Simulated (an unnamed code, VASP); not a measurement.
# Cross-check of SnSe2 between VASP and the unnamed code, part 2 of 2

One calculation is typed for both programs; each brings its own data sets. How far apart do they land? The cell is taken from a series of runs on this material, whose earlier steps may have relaxed, scaled, displaced or heated it; both programs get it as it stands.

VASP 6.6.1 and the unnamed code.

So far: Starting point; VASP: zone-centre phonons, PBE, pair 1.

## (3) the unnamed code: zone-centre phonons, PBE, pair 1

Level of this step: the unnamed code beside VASP: Kohn-Sham DFT, plane waves, PBE (unnamed code).

The unnamed code runs on its PAW soft_1 files.

The same cell, functional, mesh and smearing now go to the unnamed code, which takes its cutoff from its data sets.

input.yaml

```yaml
crystal:
  lattice:
    - [3.794194891, 0.0, 0.0]
    - [-1.8970974455, 3.417303929, 0.0]
    - [0.0, 0.0, 30.46]
  atoms:
    - { symbol: Sn, position: [0.3338061977, 0.6676123954, 0.3282994091] }
    - { symbol: Se, position: [0.6664302345, 0.3328604689, 0.3847630941] }
    - { symbol: Se, position: [0.6664302345, 0.3328604689, 0.2718357241] }
  periodic: [true, true, false]
kpoints:
  mp_grid: { grid: [12, 12, 1] }
hamiltonian:
  xc: pbe
  pseudopotentials: { kind: paw, paw: { folder: soft_1 } }
scf:
  occupations: { method: gaussian, width: 0.1 }
output:
  eigenvalues: true
phonons:
  method: dfpt
```

Launch:

```console
dft run input.yaml --threads 4 --pin off --max-ram 16384MiB --backend cpu --events-out ev --progress --plain --runs-dir out
```

Numbers of over 12 decimals in the logs are rounded to 6 here.

The program printed:

```text
Warning: crystal.symmetry: narrowed to the stabiliser of the run's FFT grids — unitary ops 4 → 2. A phonons.method: dfpt run fills in the rows of the dynamical matrix that it does not solve by its symmetry operations, which is exact only for operations that map its FFT grids onto themselves: filled in by any other, the frequencies could depend on the order in which like atoms are typed, or, by more than the grids' own error, on where the crystal sits among the grids' points. Excluded: 2 operations. The run can therefore solve more perturbations, solve them on more k-points, or both, and cost more. [rest of the remark cut]
Engine: dft, aarch64-unknown-linux-gnu
Pseudopotentials: kind: paw
Pseudopotential: Sn, paw, valence charge 14, recommended cutoff 420 eV (normal), soft_1/Sn.paw
Pseudopotential: Se, paw, valence charge 16, recommended cutoff 420 eV (normal), soft_1/Se.paw
Functional definition: PBE
  parameter kappa = 0.804
  parameter beta = 0.066725
  exchange = pbe_x(kappa = kappa, mu = beta*pi^2/3)
  correlation = pbe_c(beta = beta)
Crystal: 3 atoms, lattice volume = 394.942 Å³
Basis set: ecut = 420 eV, 7765 PW (Γ), exchange–correlation on 54×54×432 points (8 copies of the dense FFT grid, shifted against one another)
Bands: 28, of which v1, the nominal top of the filled ones, is band 23 counted from 1 (22 counted from 0)
Symmetry: 4 space group operations
k-points: 43 of 144 (irreducible under 2 space group operations, time reversal used)
Non-local potential: Sn, projectors of the file, l = 0: 2, l = 1: 2, l = 2: 2, l = 3: 1
Non-local potential: Se, projectors of the file, l = 0: 2, l = 1: 2, l = 2: 3, l = 3: 1
PAW form: soft (Blöchl's): semilocal exchange-correlation on the pseudo side does not see the compensation charge
PAW one-centre angular grid: Sn, 590 points (default); XC on 64 Gauss nodes
PAW one-centre angular grid: Se, 590 points (default); XC on 64 Gauss nodes
Initial density: superposition of atomic densities (neutral atoms: chi_scale 0, normalization atom)
Initial wavefunctions: pseudopotential atomic-orbital guess
Functional: x = pbe(κ = 0.804, μ = 0.219515), c = pbe(β = 0.066725)
iter 1 solved again at ethr=3.10e-3 eV; its pass at ethr=3.10e-3 eV (dr2=1.43e0 eV) is discarded
SCF iter   1: F=—  HF=-16963.042810 eV  |F-HF|=—  |Δ(HF+E_count)|=         —  Δρ=1.37e-2  dr2=1.44e0  ethr=3.10e-3  ⟨swp⟩=1.0  Hψ=9430  notcnv=0
preconditioner: auto → Resta (q_TF=auto, 1.907 Å⁻¹)  ε∞=1.6  [insulator: Δε(μ)=0.284 eV  Ē_g=9.376 eV  σ=0.100 eV  W_gap=0.96  n_scr=40 (ndim 8)  ℏωp=7.5 eV  f_vac=0.763  D(μ)=0.04/eV (n_scr^D=0)  ε∞_Penn≈1.6  vacuum switching on, ρ_ref=6.4e-3 e/Å³]
SCF iter   2: F=—  HF=-16962.695612 eV  |F-HF|=—  |Δ(HF+E_count)|=   3.47e-1  Δρ=5.91e-3  dr2=2.19e-1  ethr=3.10e-3  ⟨swp⟩=4.3  Hψ=2288  notcnv=0
preconditioner: auto → LDOS  [metal: Δε(μ)=0.071 eV  Ē_g=9.102 eV  σ=0.100 eV  W_gap=0.36  n_scr=40 (ndim 8)  ℏωp=7.5 eV  f_vac=0.765  D(μ)=0.71/eV (n_scr^D=4)  β→1.0]
SCF iter   3: F=—  HF=-16962.669841 eV  |F-HF|=—  |Δ(HF+E_count)|=   2.58e-2  Δρ=2.51e-3  dr2=7.60e-2  ethr=4.76e-4  ⟨swp⟩=4.2  Hψ=3203  notcnv=0  defer=32
SCF iter   4: F=—  HF=-16962.655471 eV  |F-HF|=—  |Δ(HF+E_count)|=   1.44e-2  Δρ=6.44e-4  dr2=2.59e-3  ethr=1.65e-4  ⟨swp⟩=2.9  Hψ=1777  notcnv=0  defer=32
SCF iter   5: F=—  HF=-16962.654873 eV  |F-HF|=—  |Δ(HF+E_count)|=   5.98e-4  Δρ=1.55e-4  dr2=7.39e-5  ethr=5.63e-6  ⟨swp⟩=4.0  Hψ=2823  notcnv=0  defer=32
SCF iter   6: F=—  HF=-16962.654912 eV  |F-HF|=—  |Δ(HF+E_count)|=   3.85e-5  Δρ=5.06e-5  dr2=6.04e-6  ethr=1.61e-7  ⟨swp⟩=2.3  Hψ=2290  notcnv=0  defer=32
SCF iter   7: F=—  HF=-16962.654923 eV  |F-HF|=—  |Δ(HF+E_count)|=   1.13e-5  Δρ=7.26e-6  dr2=1.91e-7  ethr=1.31e-8  ⟨swp⟩=3.4  Hψ=2158  notcnv=0  defer=32
SCF iter   8: F=—  HF=-16962.654964 eV  |F-HF|=—  |Δ(HF+E_count)|=   4.11e-5  Δρ=1.45e-6  dr2=9.29e-9  ethr=4.15e-10  ⟨swp⟩=3.1  Hψ=2515  notcnv=0  defer=32
SCF iter   9: F=—  HF=-16962.654964 eV  |F-HF|=—  |Δ(HF+E_count)|=   1.21e-8  Δρ=5.09e-7  dr2=1.10e-9  ethr=2.02e-11  ⟨swp⟩=3.1  Hψ=2164  notcnv=0  defer=32
SCF iter  10: F=—  HF=-16962.654964 eV  |F-HF|=—  |Δ(HF+E_count)|=   1.10e-9  Δρ=9.21e-8  dr2=3.36e-11  ethr=2.40e-12  ⟨swp⟩=3.0  Hψ=1938  notcnv=0  defer=32
SCF iter  11: F=-16962.654964 eV  HF=-16962.654964 eV  |F-HF|=7.64e-11  |Δ(HF+E_count)|=  2.18e-10  Δρ=2.38e-8  dr2=2.60e-12  ethr=1.00e-12  ⟨swp⟩=19.1  Hψ=8661  notcnv=0
SCF 1 converged in 11 iterations: F = -16962.654964 eV  dr2 = 2.60e-12
  greatest PAW one-centre occupation: 1.000 electrons in one spin orbital (limit 2), on the Se atom at site 2 (counted from 0), in its partial waves of l = 2
DFPT response loops at Γ: preconditioner auto → none (partly filled bands, converged f_vac=0.766); β = 0.50; Broyden in place of MSR1
SCF converged after 11 iterations
Free energy (F): -16962.654964 eV
Harris-Foulkes:  -16962.654964 eV  (|F-HF|=7.64e-11)
Internal energy: -16962.652029 eV  (E = F + TS)
E sigma→0 (E₀):  -16962.653496 eV
Entropy (-TS):   -0.002936 eV (-0.979 meV/atom)
Fermi energy:    -5.751679 eV
--- Per-component energies (eV) ---
  E_band       = -1505.243951
  E_kinetic    = 386.591271
  E_local      = -93303.350755  (includes V_loc(G=0)·N_el)
  E_nonlocal   = -563.601196
  E_hartree    = 46467.960511
  E_xc         = -293.623426
  E_vxc        = -257.787964  (∫ρ·V_xc dr)
  E_paw        = -8631.525999  (= ΣΔE_a)
  E_vpaw       = -703.015935  (= ΣTr[D̂ρ^β])
  E_aug_tail   = -0.000436  (compensation charges beyond the density's cutoff)
  E_ewald      = 38974.898003
  E_smearing   = -0.002936  (= −TS)
  E_closure    = -0.000000  (closes the sum)
  Σ components = -16962.654964   (vs F -16962.654964, Δ=0.00e0)
--- Band table (eV; the first three rows and the last of 43) ---
  k-point 0: bands = [... 19 lower, -6.7409, -6.5354, -5.9037, -5.7216, -5.4444, -2.4190, -1.9914 (-1.9913°), -1.6532, ... 1 higher]
  k-point 1: bands = [... 19 lower, -7.2711, -6.6453, -6.2479, -5.7639, -4.9731, -2.2181, -2.0370, -1.5217, ... 1 higher]
  k-point 2: bands = [... 19 lower, -7.5144, -6.9159, -6.6906, -5.8753, -4.5624, -2.5659, -1.3561 (-1.3561°), -1.2254, ... 1 higher]
  k-point 42: bands = [... 19 lower, -9.1747, -8.9847, -7.3526, -6.0967, -4.9188, -2.8442, -1.1733, -0.5660, ... 1 higher]
  ° read free of the cell's end (the report's vacuum.weakly_bound_levels)
--- Phonons (Γ-DFPT): 9 representative perturbations + reference, on 43 of 144 k-points (Σ response iterations 36) ---
  ASR residual: 1.068e-4 → 0.000e0 eV/Å²; symmetrization residual: 2.680e-5 eV/Å²
  The last average, over the group as it would stand without the narrowing to the FFT grids, took up to 1.735e-5 eV/Å² of the zone centre's force constants
  ASR residual per site (eV/Å²): 1.07e-4 3.38e-5 1.39e-5
  Γ frequencies (cm⁻¹): -94.80 -88.06 0.00 0.00 0.00 117.73 126.73 199.13 217.99
  non-analytic LO–TO correction: not included (Born effective charges unavailable; polar crystals: no LO–TO splitting at Γ)
```

Wall time 2.6 min (4 threads of Arm Neoverse V1, shared host); peak memory 1.9 GiB.

In the SCF lines HF is the Harris–Foulkes energy and dr2 the Hartree energy of the density residual, in eV; the loop may stop once dr2 is under the threshold and the program's other checks hold. Hψ counts applications of the Hamiltonian.

## (4) Comparison

Known differences besides the potentials themselves: the unnamed code cuts the interaction across the vacuum, VASP repeats the sheet with a dipole correction (LDIPOL); the data sets hold 46 valence electrons in the unnamed code (on its PAW soft_1 files) and 26 in VASP; the cutoff is 420 eV in the unnamed code and 500 eV in VASP. Total energies have different zeros and are not compared.

Both answers:

```tsv
quantity	unnamed code	VASP	difference
frequency 3 of the sorted lists (cm⁻¹)	0.0	-45.9	+45.9
```

That frequency is where the two lists differ most. Here are all the zone-centre modes by rising frequency (cm⁻¹; imaginary ones negative). Three are rigid translations and should lie at zero:

```tsv
program	modes
unnamed code	-94.8, -88.1, 0.0, 0.0, 0.0, 117.7, 126.7, 199.1, 218.0
VASP	-95.0, -88.2, -45.9, -0.1, -0.1, 118.2, 126.9, 199.6, 213.5
```

Not compared: the zone-centre modes one by one (VASP has an acoustic mode far from zero). Where the cell holds vacuum, a pressure given here is an average over it and none of the material.

## (5) VASP: zone-centre phonons, PBE, pair 2

Second derivatives magnify differences that forces hide, and they need a tight electronic threshold.

INCAR

```
SYSTEM = SnSe2
PREC = Accurate
ENCUT = 500
EDIFF = 1E-08
NELM = 120
ISMEAR = 0
SIGMA = 0.1
LREAL = .FALSE.
ALGO = Normal
GGA = PE
NBANDS = 19
LORBIT = 11
LWAVE = .FALSE.
LCHARG = .FALSE.
ISIF = 2
LDIPOL = .TRUE.
IDIPOL = 3
DIPOL = 0.5 0.5 0.328
LVHAR = .TRUE.
IBRION = 8
LASPH = .TRUE.
GGA_COMPAT = .FALSE.
NELMDL = -8
KPAR = 2
```

POSCAR

```
SnSe2
1.0
    3.9839046356      0.0000000000      0.0000000000
   -1.9919523178      3.2858691626      0.0000000000
    0.0000000000      0.0000000000     30.4600000000
Sn Se
1 2
Direct
    0.3324992010      0.6649984020      0.3282994091
    0.6670837329      0.3341674657      0.3847264621
    0.6670837329      0.3341674657      0.2718723561
```

KPOINTS

```
Automatic mesh
0
Gamma
12 12 1
0 0 0
```

Potentials, in the order of the species: Sn_d and Se (PBE family, release 64).

Launch:

```console
mpirun -np 2 vasp_std
```

The program printed:

```text
[... set-up lines as in an earlier step ...]
 entering main loop
       N       E                     dE             d eps       ncg     rms          rms(c)
DAV:   1     0.172473199348E+03    0.17247E+03   -0.10101E+04  1970   0.980E+02
DAV:   2     0.936803334050E+01   -0.16311E+03   -0.15962E+03  2283   0.211E+02
DAV:   3    -0.108160035806E+02   -0.20184E+02   -0.20025E+02  2045   0.849E+01
DAV:   4    -0.113863551916E+02   -0.57035E+00   -0.56927E+00  2113   0.176E+01
[...]
DAV:  25    -0.110173396047E+02   -0.67736E-07    0.90031E-10  1386   0.734E-05    0.195E-05
DAV:  26    -0.110173396227E+02   -0.18056E-07    0.16913E-09  1436   0.490E-05    0.949E-06
DAV:  27    -0.110173396241E+02   -0.14038E-08    0.18897E-09  1266   0.201E-05
   1 F= -.11017340E+02 E0= -.11015710E+02  d E =-.325970E-02
 Linear response reoptimize wavefunctions to high precision
DAV:   1    -0.110173396242E+02   -0.23647E-10    0.18915E-09  1125   0.118E-05
DAV:   2    -0.110173396241E+02    0.47294E-10    0.18911E-09  1144   0.706E-06
[...]
RMM:  13    -0.790189210955E-01   -0.10419E-07    0.30855E-08  3536   0.156E-05    0.265E-06
RMM:  14    -0.790189029554E-01    0.18140E-07    0.14916E-08  3151   0.231E-05    0.112E-06
RMM:  15    -0.790188961984E-01    0.67570E-08    0.23796E-08  3309   0.640E-06    0.734E-07
 first order change of Fermi-energy   0.32956E-01
 force on displaced ion       2 direction 2 :  -0.000   0.163  -0.194
 Linear response progress:
  Degree of freedom:   6/  6
       N       E                     dE             d eps       ncg     rms          rms(c)
RMM:   1    -0.129382161979E+00   -0.12938E+00    0.29788E-03  3898   0.163E+00
RMM:   2    -0.109243302944E+00    0.20139E-01   -0.10939E-02  3239   0.520E-01    0.202E-01
RMM:   3    -0.107640779712E+00    0.16025E-02   -0.79206E-03  3128   0.299E-01    0.179E-01
RMM:   4    -0.105807871764E+00    0.18329E-02   -0.10750E-03  2932   0.133E-01    0.437E-02
[...]
RMM:  17    -0.106152935752E+00    0.30107E-06    0.22695E-08  3372   0.454E-05    0.533E-06
RMM:  18    -0.106152767746E+00    0.16801E-06   -0.36051E-08  3137   0.308E-05    0.256E-06
RMM:  19    -0.106152775242E+00   -0.74958E-08    0.28463E-08  3336   0.161E-05    0.167E-06
 first order change of Fermi-energy   0.55665E+00
 force on displaced ion       2 direction 3 :  -0.000  -0.175  -9.737
 Linear response finished
```

Parts of OUTCAR (step 5):

```text
  Total       -2.4061643     -0.7785340      0.0331740      0.0000000      0.0000000      0.0000000
  in kB       -9.6682254     -3.1282327      0.1332965      0.0000000      0.0000000      0.0000000
  external PRESSURE =      -4.2210539 kB  Pullay stress =       0.0000000 kB

 POSITION                                       TOTAL-FORCE (eV/Angst)
 -----------------------------------------------------------------------------------
     -0.00000      2.18510     10.00000        -0.000000     -0.001305      0.000000
      1.99195      1.09803     11.71877         0.000000      0.000653      0.013291
      1.99195      1.09803      8.28123         0.000000      0.000653     -0.013291
 -----------------------------------------------------------------------------------
    total drift:                                0.000053      0.000123      0.000082

[... 1 part as in an earlier step ...]

[... 1 further part left out ...]
```

## (6) the unnamed code: zone-centre phonons, PBE, pair 2

The same cell, functional, mesh and smearing now go to the unnamed code, which takes its cutoff from its data sets.

The cell is taken from a series of runs on this material, whose earlier steps may have relaxed, scaled, displaced or heated it; both programs get it as it stands.

input.yaml, the sections that differ from step 3:

```yaml
crystal:
  lattice:
    - [3.9839046356, 0.0, 0.0]
    - [-1.9919523178, 3.2858691626, 0.0]
    - [0.0, 0.0, 30.46]
  atoms:
    - { symbol: Sn, position: [0.332499201, 0.664998402, 0.3282994091] }
    - { symbol: Se, position: [0.6670837329, 0.3341674657, 0.3847264621] }
    - { symbol: Se, position: [0.6670837329, 0.3341674657, 0.2718723561] }
  periodic: [true, true, false]
# kpoints, hamiltonian, scf, output, phonons: as in step 3
```

Launch:

```console
dft run input.yaml --threads 4 --pin off --max-ram 16384MiB --backend cpu --events-out ev --progress --plain --runs-dir out
```

The program printed:

```text
[...]
Crystal: 3 atoms, lattice volume = 398.739 Å³
Basis set: ecut = 420 eV, 7873 PW (Γ), exchange–correlation on 54×54×432 points (8 copies of the dense FFT grid, shifted against one another)
Bands: 28, of which v1, the nominal top of the filled ones, is band 23 counted from 1 (22 counted from 0)
Symmetry: 4 space group operations
[...]
k-point 42: bands = [... 19 lower, -9.0488, -9.0119, -7.3962, -6.1382, -4.8024, -2.7978, -0.7908, -0.3104, ... 1 higher]
  ° read free of the cell's end (the report's vacuum.weakly_bound_levels)
[...]
ASR residual: 1.321e-4 → 0.000e0 eV/Å²; symmetrization residual: 2.430e-5 eV/Å²
[...]
ASR residual per site (eV/Å²): 1.32e-4 2.82e-5 2.99e-5
  Γ frequencies (cm⁻¹): -96.51 -88.95 0.00 0.00 0.00 113.41 125.46 198.54 214.22
[...]
[key lines of the parts left out:]
SCF converged after 11 iterations
Free energy (F): -16962.634693 eV
Fermi energy:    -5.797024 eV
```

The job ended after 2.7 min (4 threads of Arm Neoverse V1, shared host; peak memory 1.9 GiB).

## (7) Comparison

What differs besides the data sets and the points named for the pairs above, as far as they apply: the data sets hold 46 valence electrons in the unnamed code (on its PAW soft_1 files) and 26 in VASP. Total energies have different zeros and are not compared.

The two programs side by side:

```tsv
quantity	unnamed code	VASP	difference
frequency 3 of the sorted lists (cm⁻¹)	0.0	-45.9	+45.9
```

That frequency is where the two lists differ most. Here are all the zone-centre modes by rising frequency (cm⁻¹; imaginary ones negative). Three are rigid translations and should lie at zero:

```tsv
program	modes
unnamed code	-96.5, -89.0, 0.0, 0.0, 0.0, 113.4, 125.5, 198.5, 214.2
VASP	-96.7, -89.2, -45.9, -0.2, -0.1, 113.9, 125.7, 199.0, 209.8
```

Not compared: the zone-centre modes one by one (VASP has an acoustic mode far from zero). Where the cell holds vacuum, a pressure given here is an average over it and none of the material.

## (8) Summary of results

```
difference in frequency 3 of the sorted lists (zone-centre phonons, PBE, pair 1) : 46 cm⁻¹
difference in frequency 3 of the sorted lists (zone-centre phonons, PBE, pair 2) : 46 cm⁻¹
```

In words: The difference in frequency 3 of the sorted lists is 46 cm⁻¹ (zone-centre phonons, PBE, pair 1). The data sets hold unlike numbers of valence electrons (46 in the unnamed code and 26 in VASP), so part of the differences may come from the potentials. What causes the difference of the zone-centre phonons, PBE, pair 1 pair stays open here. What causes the difference of the zone-centre phonons, PBE, pair 2 pair stays open here. 1 further pair of this series is not shown here. How closely two codes agree says nothing of how well the functional describes the real material.

## Rerun: the dipole correction in a response run

The input of VASP's phonon run in step 5 combines linear response (IBRION = 8) with the dipole correction (LDIPOL). VASP doesn't warn of that, but in this version the combination can spoil the modes that move atoms along the normal. The modes show it: a free slab can be moved in any direction at no cost, so three of them must be zero, yet only two lie within 10 cm⁻¹ of zero.

The rerun leaves the dipole correction out. Changes to INCAR:

```diff
-LDIPOL = .TRUE.
-IDIPOL = 3
-DIPOL = 0.5 0.5 0.328
-LVHAR = .TRUE.
-KPAR = 2
+KPAR = 8
```

KPAR shares the k points among the ranks. Before and after:

| run | LDIPOL |
| --- | --- |
| first run | on |
| rerun | off |
| finite displacements | on |

The modes in cm⁻¹, with imaginary ones negative and each column sorted, so that a row need not be the same vibration throughout:

| no. | first run | rerun | finite displacements | unnamed code, unchanged |
| --- | --- | --- | --- | --- |
| 1 | -96.7 | -96.7 | -96.8 | -96.5 |
| 2 | -89.2 | -89.1 | -89.2 | -89.0 |
| 3 | -45.9 | -0.2 | -0.2 | 0.0 |
| 4 | -0.2 | -0.1 | -0.1 | 0.0 |
| 5 | -0.1 | 0.0 | 0.1 | 0.0 |
| 6 | 113.9 | 113.9 | 113.9 | 113.4 |
| 7 | 125.7 | 125.7 | 125.8 | 125.5 |
| 8 | 199.0 | 198.8 | 198.8 | 198.5 |
| 9 | 209.8 | 214.5 | 214.9 | 214.2 |

Finite displacements (IBRION = 6) are an independent check, and do work with the dipole correction. Row by row, the rerun and that check differ by at most 0.4 cm⁻¹. The first run was on 2 MPI ranks of Intel Xeon 6975P-C (Granite Rapids), shared host. The new runs used another build of VASP 6.6.1, on 8 MPI ranks of AMD EPYC (Zen 4) in a virtual machine, shared host.

Other runs of this study shared this setting, and were rerun too (modes are numbered from the lowest):

| run | quantity | first | rerun |
| --- | --- | --- | --- |
| PBE phonon run, first cell vector 3.794 Å | mode 3 (cm⁻¹) | -45.9 | -0.1 |
|  | mode 9 (cm⁻¹) | 213.5 | 218.3 |

Row by row, the first run and the rerun differ most at no. 3 (-45.9 against -0.2 cm⁻¹). Row by row, the rerun and the unnamed code differ by at most 0.6 cm⁻¹. These values supersede the first ones. Other numbers and conclusions above still rest on the first settings, and may be off too.

[Lines on the potential files, build, host, timing and source positions are cut from VASP's logs without a mark.]

[Logs are printed without paths, hosts, clocks, repeated set-up lines and the standing remarks that a program may print on its own settings, such as how far it seeks lower states.]

[Hosts, paths, dates, database ids (printed as entryN), source tags and the programs' standing remarks are cut or masked in the printed files.]

[VASP runs that did not converge can be left out without a line of their own.]
